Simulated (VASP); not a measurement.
# TePb: how numerical settings change the zone-centre modes

Aim: test the modes of TePb against the numerical settings. The starting structure is a measured crystal structure from the Crystallography Open Database.

Main program and level: VASP 6.6.1; Kohn-Sham DFT with plane waves and PAW; LDA.

## (1) The structure

It takes space group Fm-3m (No. 225, cubic). Conventional cell: a = 6.462 Å, b = 6.462 Å, c = 6.462 Å, α = 90.00°, β = 90.00°, γ = 90.00°. Nearest to Pb lie 6 Te at 3.23 Å. Nearest to Te lie 6 Pb at 3.23 Å. Farther neighbours and most contacts between anions are not listed.

As a file:

```cif
data_structure
_symmetry_space_group_name_H-M 'P 1'
_symmetry_Int_Tables_number 1
_cell_length_a 4.5693
_cell_length_b 4.5693
_cell_length_c 4.5693
_cell_angle_alpha 60.000
_cell_angle_beta 60.000
_cell_angle_gamma 60.000
_cell_volume 67.46
loop_
_atom_site_label
_atom_site_type_symbol
_atom_site_fract_x
_atom_site_fract_y
_atom_site_fract_z
_atom_site_occupancy
Pb1 Pb 0.00000 0.00000 0.00000 1
Te2 Te 0.50000 0.50000 0.50000 1
```

## (2) Reference modes

The cell comes from a relaxation at this level, not shown (65.11 Å³).

The input, INCAR:

```
SYSTEM = TePb
PREC = Accurate
ENCUT = 450
EDIFF = 1E-08
NELM = 100
ISMEAR = 0
SIGMA = 0.03
LREAL = .FALSE.
ALGO = Normal
GGA = CA
NBANDS = 16
LORBIT = 11
LWAVE = .FALSE.
LCHARG = .FALSE.
KPAR = 2
IBRION = 8
LEPSILON = .TRUE.
ISIF = 2
```

The input, POSCAR:

```
TePb
1.0
    0.0000000000      3.1930516729      3.1930516729
    3.1930516729      0.0000000000      3.1930516729
    3.1930516729      3.1930516729      0.0000000000
Pb Te
1 1
Direct
    0.0000000000      0.0000000000      0.0000000000
    0.5000000000      0.5000000000      0.5000000000
```

The input, KPOINTS:

```
Automatic mesh
0
Gamma
6 6 6
0 0 0
```

Potentials, in the order of the species: Pb_d and Te (LDA family, release 64).

The run is started by

```
$ mpirun -np 2 vasp_std
```

The program printed:

```text
[banner, memory and clock lines left out]
running    2 mpi-ranks, on    1 nodes
 distrk:  each k-point on    1 cores,    2 groups
 distr:  one band on    1 cores,    1 groups

 POSCAR found type information on POSCAR PbTe
 POSCAR found :  2 types and       2 ions
 LDA part: xc-table for (Slater(with rela. corr.)+CA(PZ))
 , standard interpolation
 POSCAR, INCAR and KPOINTS ok, starting setup
 FFT: planning ... GRIDC
 FFT: planning ... GRID_SOFT
 FFT: planning ... GRID
 WAVECAR not read
 entering main loop
       N       E                     dE             d eps       ncg     rms          rms(c)
DAV:   1     0.143128214958E+03    0.14313E+03   -0.84555E+03   512   0.108E+03
DAV:   2     0.462495796448E+00   -0.14267E+03   -0.13942E+03   552   0.293E+02
DAV:   3    -0.866652846506E+01   -0.91290E+01   -0.91064E+01   680   0.795E+01
DAV:   4    -0.888885390772E+01   -0.22233E+00   -0.22229E+00   664   0.149E+01
DAV:   5    -0.889277078781E+01   -0.39169E-02   -0.39169E-02   752   0.155E+00    0.369E+00
DAV:   6    -0.878445106998E+01    0.10832E+00   -0.23750E-01   736   0.379E+00    0.233E+00
DAV:   7    -0.877673919042E+01    0.77119E-02   -0.65622E-02   664   0.136E+00    0.907E-01
DAV:   8    -0.877607547660E+01    0.66371E-03   -0.72041E-03   656   0.851E-01    0.123E-01
DAV:   9    -0.877603336476E+01    0.42112E-04   -0.78875E-04   800   0.270E-01    0.321E-02
DAV:  10    -0.877602822583E+01    0.51389E-05   -0.50593E-05   672   0.568E-02    0.236E-02
DAV:  11    -0.877602878952E+01   -0.56369E-06   -0.15491E-05   688   0.259E-02    0.102E-02
DAV:  12    -0.877602883534E+01   -0.45825E-07   -0.10818E-06   616   0.836E-03    0.758E-03
DAV:  13    -0.877602880979E+01    0.25551E-07   -0.47432E-08   696   0.154E-03    0.318E-03
DAV:  14    -0.877602878939E+01    0.20402E-07   -0.10845E-07   696   0.329E-03    0.364E-04
DAV:  15    -0.877602878988E+01   -0.49295E-09   -0.72147E-09   440   0.575E-04
   1 F= -.87760288E+01 E0= -.87760288E+01  d E =-.623608E-22
 Linear response reoptimize wavefunctions to high precision
DAV:   1    -0.877602878983E+01    0.54342E-10   -0.53104E-10   400   0.190E-04
 Linear response G [H, r] |phi>, progress :
  Direction:   1
       N       E                     dE             d eps       ncg     rms
RMM:   1    -0.853854495182E+02   -0.85385E+02    0.27918E+02   759   0.121E+02
RMM:   2    -0.834744917128E+02    0.19110E+01   -0.14508E+01   915   0.245E+01
RMM:   3    -0.839298362065E+02   -0.45534E+00   -0.16514E+00   952   0.883E+00
RMM:   4    -0.839597557423E+02   -0.29920E-01   -0.29835E-01   935   0.370E+00
RMM:   5    -0.839758564980E+02   -0.16101E-01   -0.86531E-02   917   0.143E+00
RMM:   6    -0.839761841879E+02   -0.32769E-03   -0.68069E-03   924   0.479E-01
RMM:   7    -0.839762549553E+02   -0.70767E-04   -0.11671E-03   904   0.173E-01
RMM:   8    -0.839762395872E+02    0.15368E-04   -0.27915E-04   963   0.855E-02
RMM:   9    -0.839762394948E+02    0.92368E-07   -0.85584E-05   933   0.346E-02
RMM:  10    -0.839762399686E+02   -0.47381E-06   -0.32234E-05   912   0.140E-02
RMM:  11    -0.839762402327E+02   -0.26413E-06   -0.47211E-09   843   0.627E-03
RMM:  12    -0.839762402482E+02   -0.15418E-07    0.22250E-05   799   0.318E-03
RMM:  13    -0.839762399529E+02    0.29523E-06   -0.12678E-05   731   0.192E-03
RMM:  14    -0.839762398627E+02    0.90266E-07    0.13151E-05   703   0.137E-03
RMM:  15    -0.839762394742E+02    0.38848E-06   -0.18239E-05   657   0.110E-03
RMM:  16    -0.839762394184E+02    0.55745E-07   -0.78118E-06   629   0.950E-04
RMM:  17    -0.839762391188E+02    0.29966E-06   -0.18775E-05   581   0.863E-04
RMM:  18    -0.839762393004E+02   -0.18162E-06   -0.39633E-06   595   0.811E-04
RMM:  19    -0.839762394254E+02   -0.12501E-06   -0.23363E-06   587   0.795E-04
RMM:  20    -0.839762393896E+02    0.35858E-07   -0.98989E-06   570   0.786E-04
 Linear response G [H, r] |phi>, progress :
  Direction:   2
       N       E                     dE             d eps       ncg     rms
RMM:   1    -0.899231558656E+02   -0.89923E+02    0.18446E+02   759   0.120E+02
RMM:   2    -0.100740027228E+03   -0.10817E+02   -0.13576E+01   901   0.245E+01
RMM:   3    -0.101274608052E+03   -0.53458E+00   -0.17973E+00   952   0.911E+00
RMM:   4    -0.101308037313E+03   -0.33429E-01   -0.26814E-01   926   0.355E+00
RMM:   5    -0.101322817204E+03   -0.14780E-01   -0.53465E-02   915   0.130E+00
RMM:   6    -0.101321947015E+03    0.87019E-03   -0.85707E-03   931   0.550E-01
RMM:   7    -0.101322076436E+03   -0.12942E-03   -0.10573E-03   927   0.197E-01
RMM:   8    -0.101322088634E+03   -0.12198E-04   -0.30247E-04   959   0.872E-02
RMM:   9    -0.101322091441E+03   -0.28077E-05   -0.10409E-04   945   0.323E-02
RMM:  10    -0.101322090552E+03    0.88974E-06   -0.11260E-04   922   0.159E-02
RMM:  11    -0.101322089994E+03    0.55720E-06   -0.76783E-05   864   0.707E-03
RMM:  12    -0.101322089931E+03    0.63783E-07   -0.60456E-05   823   0.403E-03
RMM:  13    -0.101322089856E+03    0.75162E-07   -0.61676E-05   753   0.258E-03
RMM:  14    -0.101322090756E+03   -0.90058E-06    0.74145E-05   729   0.198E-03
RMM:  15    -0.101322089422E+03    0.13345E-05    0.35916E-06   688   0.170E-03
RMM:  16    -0.101322088157E+03    0.12645E-05    0.15187E-05   636   0.154E-03
RMM:  17    -0.101322092952E+03   -0.47953E-05   -0.63101E-05   592   0.145E-03
[...]
RMM:   1    -0.613566499691E+01   -0.61357E+01   -0.43261E+01  1611   0.560E+00
RMM:   2    -0.674602776519E+01   -0.61036E+00   -0.10935E-01  1679   0.177E+00    0.374E+00
RMM:   3    -0.662587422573E+01    0.12015E+00   -0.11969E-01  1517   0.249E+00    0.208E+00
RMM:   4    -0.674865390350E+01   -0.12278E+00   -0.14160E-01  1664   0.242E+00    0.292E-01
RMM:   5    -0.678216450334E+01   -0.33511E-01   -0.13639E-02  1702   0.821E-01    0.798E-02
RMM:   6    -0.679242576101E+01   -0.10261E-01   -0.17020E-03  1719   0.287E-01    0.394E-02
RMM:   7    -0.679411993046E+01   -0.16942E-02   -0.38597E-04  1718   0.125E-01    0.209E-02
RMM:   8    -0.679448093905E+01   -0.36101E-03   -0.37597E-05  1721   0.408E-02    0.209E-02
RMM:   9    -0.679452904178E+01   -0.48103E-04   -0.11399E-05  1682   0.231E-02    0.913E-03
RMM:  10    -0.679454820477E+01   -0.19163E-04   -0.19728E-05  1652   0.181E-02    0.111E-03
RMM:  11    -0.679454136640E+01    0.68384E-05   -0.35514E-05  1809   0.556E-03    0.353E-04
RMM:  12    -0.679454456209E+01   -0.31957E-05    0.31472E-06  1774   0.219E-03    0.528E-04
RMM:  13    -0.679453863568E+01    0.59264E-05   -0.42933E-06  1699   0.899E-04    0.199E-04
RMM:  14    -0.679454305988E+01   -0.44242E-05   -0.46426E-06  1739   0.472E-04    0.703E-05
RMM:  15    -0.679454319743E+01   -0.13755E-06    0.20984E-07  1662   0.200E-04    0.193E-05
RMM:  16    -0.679454354270E+01   -0.34527E-06   -0.58049E-07  1257   0.107E-04    0.108E-05
RMM:  17    -0.679454323679E+01    0.30591E-06   -0.19275E-07   665   0.613E-05    0.565E-06
 change of polarisation eV/A/(eV/A) component  2 :     2.871    13.056    -0.715
 dielectric tensor                  component  2 :     7.980    37.286    -1.987
 Linear response to external field, progress :
  Direction:   3
       N       E                     dE             d eps       ncg     rms          rms(c)
RMM:   1    -0.613565689086E+01   -0.61357E+01   -0.43261E+01  1613   0.560E+00
RMM:   2    -0.674601842488E+01   -0.61036E+00   -0.10936E-01  1679   0.177E+00    0.374E+00
RMM:   3    -0.662586480551E+01    0.12015E+00   -0.11968E-01  1519   0.249E+00    0.208E+00
RMM:   4    -0.674864436660E+01   -0.12278E+00   -0.14159E-01  1661   0.242E+00    0.292E-01
RMM:   5    -0.678215409994E+01   -0.33510E-01   -0.13638E-02  1698   0.821E-01    0.798E-02
RMM:   6    -0.679241738730E+01   -0.10263E-01   -0.17019E-03  1718   0.287E-01    0.394E-02
RMM:   7    -0.679411037340E+01   -0.16930E-02   -0.38714E-04  1717   0.125E-01    0.209E-02
RMM:   8    -0.679447135417E+01   -0.36098E-03   -0.42622E-05  1720   0.408E-02    0.209E-02
RMM:   9    -0.679451893964E+01   -0.47585E-04    0.20908E-06  1682   0.230E-02    0.911E-03
RMM:  10    -0.679453867907E+01   -0.19739E-04   -0.16519E-05  1652   0.181E-02    0.111E-03
RMM:  11    -0.679453179240E+01    0.68867E-05   -0.42860E-06  1798   0.556E-03    0.353E-04
RMM:  12    -0.679453499253E+01   -0.32001E-05    0.36712E-05  1772   0.220E-03    0.529E-04
RMM:  13    -0.679452907942E+01    0.59131E-05    0.46478E-06  1712   0.901E-04    0.199E-04
RMM:  14    -0.679453348832E+01   -0.44089E-05   -0.60585E-08  1739   0.472E-04    0.700E-05
RMM:  15    -0.679453365018E+01   -0.16186E-06    0.11947E-07  1681   0.201E-04    0.192E-05
RMM:  16    -0.679453397181E+01   -0.32163E-06   -0.19693E-06  1233   0.105E-04    0.108E-05
RMM:  17    -0.679453367828E+01    0.29353E-06   -0.23821E-08   680   0.631E-05    0.586E-06
 change of polarisation eV/A/(eV/A) component  3 :     0.310    -0.063    13.056
 dielectric tensor                  component  3 :     0.862    -0.176    37.286
 Linear response DOF=           2
 Linear response progress:
  Degree of freedom:   1/  2
       N       E                     dE             d eps       ncg     rms          rms(c)
RMM:   1    -0.335623753087E+00   -0.33562E+00   -0.22331E-01  1342   0.504E+00
RMM:   2    -0.337392497122E+00   -0.17687E-02   -0.69714E-03  1513   0.774E-01    0.610E-02
RMM:   3    -0.337258150034E+00    0.13435E-03   -0.76359E-04  1642   0.221E-01    0.351E-02
RMM:   4    -0.337001110191E+00    0.25704E-03   -0.71452E-05  1624   0.761E-02    0.332E-03
RMM:   5    -0.337003381309E+00   -0.22711E-05   -0.12224E-05  1697   0.245E-02    0.160E-03
RMM:   6    -0.337006243932E+00   -0.28626E-05   -0.13317E-06  1695   0.811E-03    0.769E-04
RMM:   7    -0.337006180232E+00    0.63700E-07   -0.21785E-07  1685   0.289E-03    0.214E-04
RMM:   8    -0.337006228751E+00   -0.48519E-07   -0.41453E-08  1670   0.109E-03    0.416E-05
RMM:   9    -0.337006446822E+00   -0.21807E-06   -0.23538E-08  1768   0.499E-04    0.108E-05
RMM:  10    -0.337006602742E+00   -0.15592E-06   -0.12211E-08  1739   0.239E-04    0.979E-06
RMM:  11    -0.337006579235E+00    0.23507E-07   -0.92877E-09  1746   0.122E-04    0.589E-06
RMM:  12    -0.337006581372E+00   -0.21364E-08   -0.78696E-09  1796   0.779E-05    0.540E-06
 first order change of Fermi-energy   0.82893E-01
 force on displaced ion       1 direction 1 :  -0.363   0.000   0.000
 Born effective charge ion    1 direction 1 :   5.635   0.000   0.000
 Linear response progress:
  Degree of freedom:   2/  2
       N       E                     dE             d eps       ncg     rms          rms(c)
RMM:   1    -0.506843807773E-01   -0.50684E-01    0.43767E-02  1970   0.932E-01
RMM:   2    -0.492106467313E-01    0.14737E-02   -0.10724E-03  1690   0.308E-01    0.532E-02
RMM:   3    -0.496425546373E-01   -0.43191E-03   -0.81050E-04  1817   0.138E-01    0.491E-02
RMM:   4    -0.497972733861E-01   -0.15472E-03   -0.48203E-05  1721   0.440E-02    0.252E-02
RMM:   5    -0.499217552371E-01   -0.12448E-03   -0.12173E-05  1730   0.229E-02    0.333E-03
RMM:   6    -0.499182178794E-01    0.35374E-05   -0.10228E-06  1797   0.819E-03    0.174E-03
RMM:   7    -0.499160047643E-01    0.22131E-05   -0.11867E-07  1707   0.238E-03    0.437E-04
RMM:   8    -0.499166441767E-01   -0.63941E-06   -0.16195E-08  1787   0.824E-04    0.326E-04
RMM:   9    -0.499165039397E-01    0.14024E-06   -0.29634E-09  1846   0.335E-04    0.254E-04
RMM:  10    -0.499162333246E-01    0.27062E-06   -0.93046E-10  1798   0.120E-04    0.309E-05
RMM:  11    -0.499161934993E-01    0.39825E-07   -0.17413E-09  1865   0.501E-05    0.128E-05
RMM:  12    -0.499162006859E-01   -0.71866E-08   -0.41178E-09  1589   0.212E-05    0.372E-06
 first order change of Fermi-energy  -0.77323E-01
 force on displaced ion       2 direction 1 :  -0.352   0.000   0.000
 Born effective charge ion    2 direction 1 :  -5.699   0.000   0.000
 Born effective charges drift removed
 Linear response finished
```

The job ended after 71 s (2 MPI ranks of AMD EPYC 9R45, shared host; peak memory 0.41 GiB).

Lines that name or quote the potential files are left out of all logs, and their timing lines are given in words.

Parts of OUTCAR (step 2):

```text
ion  position               nearest neighbor table
   1  0.000  0.000  0.000-   2 3.19   2 3.19   2 3.19   2 3.19   2 3.19   2 3.19
   2  0.500  0.500  0.500-   1 3.19   1 3.19   1 3.19   1 3.19   1 3.19   1 3.19

  LATTYP: Found a face centered cubic cell.
 ALAT       =     6.3861033458

 Subroutine GETGRP returns: Found 48 space group operations
 (whereof 48 operations were pure point group operations)

The static configuration has the point symmetry O_h .

 Found     16 irreducible k-points:

   k-points           NKPTS =     16   k-points in BZ     NKDIM =     16   number of bands    NBANDS=     16

   dimension x,y,z NGX =    32 NGY =   32 NGZ =   32
   dimension x,y,z NGXF=    64 NGYF=   64 NGZF=   64

   ENCUT  =  450.0 eV  33.07 Ry    5.75 a.u.   7.81  7.81  7.81*2*pi/ulx,y,z

   NELECT =      20.0000    total number of electrons

 k-points in reciprocal lattice and weights: Automatic mesh
   0.00000000  0.00000000  0.00000000       0.005
   0.16666667  0.00000000  0.00000000       0.037
   0.33333333  0.00000000  0.00000000       0.037
   0.50000000  0.00000000  0.00000000       0.019
   0.16666667  0.16666667  0.00000000       0.028
   0.33333333  0.16666667  0.00000000       0.111
   0.50000000  0.16666667  0.00000000       0.111
  -0.33333333  0.16666667  0.00000000       0.111
  -0.16666667  0.16666667  0.00000000       0.056
[...]
-0.33333333  0.33333333  0.16666667       0.111
  -0.33333333  0.50000000  0.16666667       0.056

 average (electrostatic) potential at core
       1 -91.3326       2 -88.8138

  Total        0.0014130      0.0014130      0.0014130      0.0000000      0.0000000      0.0000000
  in kB        0.0347703      0.0347703      0.0347703      0.0000000      0.0000000      0.0000000
  external PRESSURE =       0.0347703 kB  Pullay stress =       0.0000000 kB

  energy-cutoff  :      450.00
  volume of cell :       65.11
      direct lattice vectors                 reciprocal lattice vectors
     0.000000000  3.193051673  3.193051673    -0.156590012  0.156590012  0.156590012
     3.193051673  0.000000000  3.193051673     0.156590012 -0.156590012  0.156590012
     3.193051673  3.193051673  0.000000000     0.156590012  0.156590012 -0.156590012

 POSITION                                       TOTAL-FORCE (eV/Angst)
 -----------------------------------------------------------------------------------
      0.00000      0.00000      0.00000         0.000000      0.000000     -0.000000
      3.19305      3.19305      3.19305         0.000000     -0.000000      0.000000
 -----------------------------------------------------------------------------------
    total drift:                                0.000000     -0.000000     -0.000000

 MACROSCOPIC STATIC DIELECTRIC TENSOR (including local field effects in DFT)
 ------------------------------------------------------
          37.285817    -0.000000    -0.000000
          -0.000000    37.285817     0.000000
          -0.000000    -0.000000    37.285817
 ------------------------------------------------------

 PIEZOELECTRIC TENSOR (including local field effects)  for field in x, y, z        (C/m^2)
          XX          YY          ZZ          XY          YZ          ZX
  --------------------------------------------------------------------------------
  x     0.00000     0.00000     0.00000     0.00000     0.00000     0.00000
  y     0.00000     0.00000     0.00000     0.00000     0.00000     0.00000
  z     0.00000     0.00000     0.00000     0.00000     0.00000     0.00000

 BORN EFFECTIVE CHARGES (including local field effects) (in |e|, cummulative output)
 ---------------------------------------------------------------------------------
 ion    1
    1     5.66695     0.00000     0.00000
    2     0.00000     5.66695     0.00000
    3     0.00000     0.00000     5.66695
 ion    2
    1    -5.66695     0.00000     0.00000
    2     0.00000    -5.66695     0.00000
    3     0.00000     0.00000    -5.66695

 Eigenvectors and eigenvalues of the dynamical matrix
 ----------------------------------------------------

   1 f  =    1.050045 THz     6.597626 2PiTHz   35.025724 cm-1     4.342634 meV
             X         Y         Z           dx          dy          dz
      0.000000  0.000000  0.000000     0.623039   -0.000000    0.000000
      3.193052  3.193052  3.193052    -0.782191    0.000000    0.000000

   2 f  =    1.050045 THz     6.597626 2PiTHz   35.025724 cm-1     4.342634 meV
             X         Y         Z           dx          dy          dz
      0.000000  0.000000  0.000000    -0.000000   -0.623039    0.000000
      3.193052  3.193052  3.193052     0.000000    0.782191    0.000000

   3 f  =    1.050045 THz     6.597626 2PiTHz   35.025724 cm-1     4.342634 meV
             X         Y         Z           dx          dy          dz
      0.000000  0.000000  0.000000     0.000000    0.000000   -0.623039
      3.193052  3.193052  3.193052     0.000000    0.000000    0.782191

   4 f/i=    0.007613 THz     0.047836 2PiTHz    0.253951 cm-1     0.031486 meV
             X         Y         Z           dx          dy          dz
      0.000000  0.000000  0.000000     0.000000    0.000000    0.782191
      3.193052  3.193052  3.193052     0.000000    0.000000    0.623039

   5 f/i=    0.007613 THz     0.047836 2PiTHz    0.253951 cm-1     0.031486 meV
             X         Y         Z           dx          dy          dz
      0.000000  0.000000  0.000000    -0.726892   -0.288877    0.000000
      3.193052  3.193052  3.193052    -0.578992   -0.230100    0.000000

   6 f/i=    0.007613 THz     0.047836 2PiTHz    0.253951 cm-1     0.031486 meV
             X         Y         Z           dx          dy          dz
      0.000000  0.000000  0.000000    -0.288877    0.726892    0.000000
      3.193052  3.193052  3.193052    -0.230100    0.578992    0.000000

 MACROSCOPIC STATIC DIELECTRIC TENSOR IONIC CONTRIBUTION
 ------------------------------------------------------
         249.622296     0.000000    -0.000000
           0.000000   249.622296     0.000000
          -0.000000     0.000000   249.622296
 ------------------------------------------------------

 ELASTIC MODULI CONTR FROM IONIC RELAXATION (kBar)
 Direction    XX          YY          ZZ          XY          YZ          ZX
 --------------------------------------------------------------------------------
 XX           0.0000      0.0000      0.0000      0.0000      0.0000      0.0000
 YY           0.0000      0.0000      0.0000      0.0000      0.0000      0.0000
 ZZ           0.0000      0.0000      0.0000      0.0000      0.0000      0.0000
 XY           0.0000      0.0000      0.0000      0.0000      0.0000      0.0000
 YZ           0.0000      0.0000      0.0000      0.0000      0.0000      0.0000
 ZX           0.0000      0.0000      0.0000      0.0000      0.0000      0.0000
 --------------------------------------------------------------------------------

 PIEZOELECTRIC TENSOR IONIC CONTR  for field in x, y, z        (C/m^2)
          XX          YY          ZZ          XY          YZ          ZX
  --------------------------------------------------------------------------------
  x     0.00000     0.00000     0.00000     0.00000     0.00000     0.00000
  y     0.00000     0.00000     0.00000     0.00000     0.00000     0.00000
  z     0.00000     0.00000     0.00000     0.00000     0.00000     0.00000
```

Energies printed during the response cycles are not total energies of the cell.

Reference: the zone-centre mode is T1u 35.0 cm⁻¹.

## Correction: too coarse a k mesh for the dielectric tensor

The dielectric tensor of the phonon run in step 2 comes from a 6×6×6 mesh. It converges far more slowly with the k mesh than the energy does, because the transitions with the least energy weigh most and often lie in a small part of the zone. VASP doesn't warn of that, so only denser meshes can show it.

The rerun has a denser mesh (without the modes, to save time). Changes to INCAR:

```diff
-KPAR = 2
+KPAR = 4
-IBRION = 8
```

KPOINTS:

```
Automatic mesh
0
Gamma
18 18 18
0 0 0
```

KPAR shares the k points among the ranks. The runs side by side:

| run | k mesh | ε∞ xx | Born charge xx of the first Pb (e) | Born charge xx of the first Te (e) | wall time |
| --- | --- | --- | --- | --- | --- |
| first run | 6×6×6 | 37.286 | 5.667 | -5.667 | 71 s |
| the same again | 6×6×6 | 37.286 | 5.667 | -5.667 | 76 s |
| test | 9×9×9 | 32.082 | 5.930 | -5.930 | 98 s |
| test | 12×12×12 | 33.234 | 6.013 | -6.013 | 3.3 min |
| rerun | 18×18×18 | 33.103 | 6.059 | -6.059 | 11 min |

The last two rows agree within 0.131 in ε∞ and 0.046 e, so these results are converged in this setting to about that. The first run was on 2 MPI ranks of AMD EPYC 9R45 (Zen 5), shared host. The new runs used another build of VASP 6.6.1, on 4 MPI ranks of AMD EPYC (Zen 4) in a virtual machine, shared host.

ε∞ xx goes from 37.286 to 33.103 (-11.2 %), the Born charge xx of the first Pb goes from 5.667 to 6.059 e (+6.9 %) and the Born charge xx of the first Te goes from -5.667 to -6.059 e (+6.9 %). These values supersede the first ones. Other numbers and conclusions above still rest on the first settings, and may be off too.

(Continued in part 2 of 2.)

[Lines on the potential files, build, host, timing and source positions are cut from VASP's logs without a mark.]

[Logs are printed without paths, hosts, clocks, repeated set-up lines and the standing remarks that a program may print on its own settings, such as how far it seeks lower states.]

[Hosts, paths, dates, database ids (printed as entryN), source tags and the programs' standing remarks are cut or masked in the printed files.]
